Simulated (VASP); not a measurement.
A run of VASP 6.6.1 is set up as follows.

File INCAR:

```
PREC     = Normal         # precision mode
ENCUT    = 520            # plane-wave cutoff, eV
EDIFF    = 1E-5           # SCF threshold, eV
ISMEAR   = 0              # smearing method
SIGMA    = 0.15           # smearing width, eV
LREAL    = Auto         
LASPH    = True           # aspherical terms in the spheres
NELM     = 80             # most SCF steps
ALGO     = Fast           # electronic algorithm
ISIF     = 3              # what is computed and relaxed
LWAVE    = False          # write WAVECAR
LCHARG   = False          # write CHGCAR
GGA      = PE             # functional
IBRION   = 2              # ionic algorithm
NSW      = 110            # ionic steps
EDIFFG   = -0.03          # ionic threshold
ISYM     = 0            
KPAR     = 8
```

The input KPOINTS:

```
Automatic mesh
0
Gamma
  7 7 7
```

File POSCAR:

```
ZnSnN2
1.0
   -2.4389338800      2.2972219500      4.8122189400
    2.3622327800     -2.3880901600      4.8192546900
    2.5306470300      2.4798033000     -4.8573464200
Zn Sn N
2 2 4
Direct
    0.7179932300      0.2264770800      0.4769968400
    0.0017878200      0.9759973600      0.9523163800
    0.2444170200      0.7710885600      0.5255678500
    0.4739274000      0.5563824400      0.0172122200
    0.8418230100      0.3538943700      0.9865416000
    0.6216603800      0.5871074400      0.4979574000
    0.3554216900      0.9047520500      0.9646372600
    0.0975023400      0.1260199300      0.4680932900
```

Potentials or basis: VASP PAW PBE potentials, release 64 (Zn, Sn_d, N).

Launch:

```sh
$ cat potpaw_PBE.64/Zn/POTCAR potpaw_PBE.64/Sn_d/POTCAR potpaw_PBE.64/N/POTCAR > POTCAR
$ mpirun -np 8 vasp_std > vasp.out
```

(1) What does it give for the relaxed cell?

(2) Predict the space group after relaxing (to 0.05 Å).

## Answers

(1) a = 5.910 Å, b = 5.914 Å, c = 5.911 Å, α = 132.04°, β = 132.12°, γ = 70.11°.

(2) I-42d (No. 122).

The PBE cell relaxation behind this (8 atoms in its input) took 15 min on 8 MPI ranks of Intel Xeon Platinum 8488C (Sapphire Rapids). The host was shared with other jobs, which can slow a run.

A closer look at the VASP input:

There is a warning in the output of the VASP run above:

```
You have a (more or less) 'small supercell' and for smaller cells
it is recommended to use the reciprocal-space projection scheme!
The real-space optimization is not efficient for small cells and it
is also less accurate ...
Therefore, set LREAL=.FALSE. in the INCAR file.
```

LREAL = Auto evaluates the projectors on a real-space grid. That approximation is meant to save time in large cells, and LREAL = .FALSE. avoids its error.

So the calculation was run again with this line in the INCAR, and nothing else changed:

```
LREAL = .FALSE.
```

The warning no longer appears.

|  | first run | second run |
| --- | --- | --- |
| relaxed length of the first cell vector (Å) | 5.910 | 5.912 |
| relaxed length of the second cell vector (Å) | 5.914 | 5.914 |
| relaxed length of the third cell vector (Å) | 5.911 | 5.912 |

Here the values hardly move, which could only be known by checking.

Both runs used VASP 6.6.1, the later one in a build with local bug fixes. The second took 101 min on one core of an Intel Xeon Platinum 8375C, on a shared host.
